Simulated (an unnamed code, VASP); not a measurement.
**One calculation of ZrTaS3, two programs**

```
Zr Ta S
1.0
     4.74308    0.00000    0.00000
     0.00000    4.74308    0.00000
     0.00000    0.00000    4.64074
Zr Ta S
1 1 3
Direct
  0.00000 0.00000 0.50000
  0.50000 0.50000 0.00000
  0.50000 0.50000 0.50000
  0.00000 0.50000 0.00000
  0.50000 0.00000 0.00000
```

Alike in both runs: task relaxation of cell and atoms; functional PBE; k mesh 4 × 4 × 4; occupations gaussian, width 0.1 eV; no spin polarisation.

|  | VASP | unnamed code |
| --- | --- | --- |
| version | VASP 6.6.1 | unnamed code |
| potentials or method | VASP PAW PBE potentials, release 64 (Zr_sv, Ta_pv, S), cutoff 600 eV | scalar-relativistic, plane waves, PAW |
| valence electrons in the cell | 41 | 43 |

```tsv
	VASP	unnamed code	unnamed code less VASP
gap on the k mesh at the Fermi level, each at its own relaxed structure (eV)	none	none	-
relaxed volume (Å³/atom)	21.01	21.01	0.000
relaxed length of the cell vector where the two differ most in proportion (Å)	4.709	4.707	-0.0011
```

A gap of «none» marks a metal or a gap that the smearing closes. VASP's potentials hold 41 valence electrons a cell and the unnamed code's 43, so a difference there can come from the potentials and not from the codes.

Neither program's run includes spin-orbit coupling. Noted on VASP's run: too few bands were computed for a metal, which may touch its energy and stress.

Time and hardware:

- unnamed code: 8.4 s of wall time on 1 thread of an Intel Xeon Platinum 8488C (Sapphire Rapids), started by `dft run input.yaml --threads 1 --pin off --max-ram 2560MiB --backend cpu --events-out ev --progress --plain --runs-dir out`.

Each run was timed once on a shared host, so it is rough. The unnamed code's time covers its whole relaxation, of 4 steps. The unnamed code was a development build. These times show the scale of the cost.

Checking the settings:

The output of the VASP run above holds a warning:

```
Your highest band is occupied at some k-points! Unless you are
performing a calculation for an insulator or semiconductor, without
unoccupied bands, you have included TOO FEW BANDS!! Please increase
the parameter NBANDS in file INCAR to ensure that the highest band
is unoccupied at all k-points. It is always recommended to include
a few unoccupied bands to accelerate the convergence of
molecular-dynamics runs (even for insulators or semiconductors),
since the presence of unoccupied bands improves wavefunction
prediction and helps to suppress 'band-crossings'.
```

With 24 bands the highest one wasn't always empty. A run without an empty band can't tell whether further states should be occupied, and if they should, its results are off.

So the calculation was run again with this line in the INCAR, and nothing else changed:

```
NBANDS = 34
```

The warning no longer appears.

|  | first run | second run |
| --- | --- | --- |
| relaxed volume per atom (Å³) | 21.01 | 21.01 |
| relaxed length of the third cell vector (Å) | 4.709 | 4.713 |

Here the values hardly move, which could only be known by checking.

Both runs used VASP 6.6.1, the later one in a build with local bug fixes.
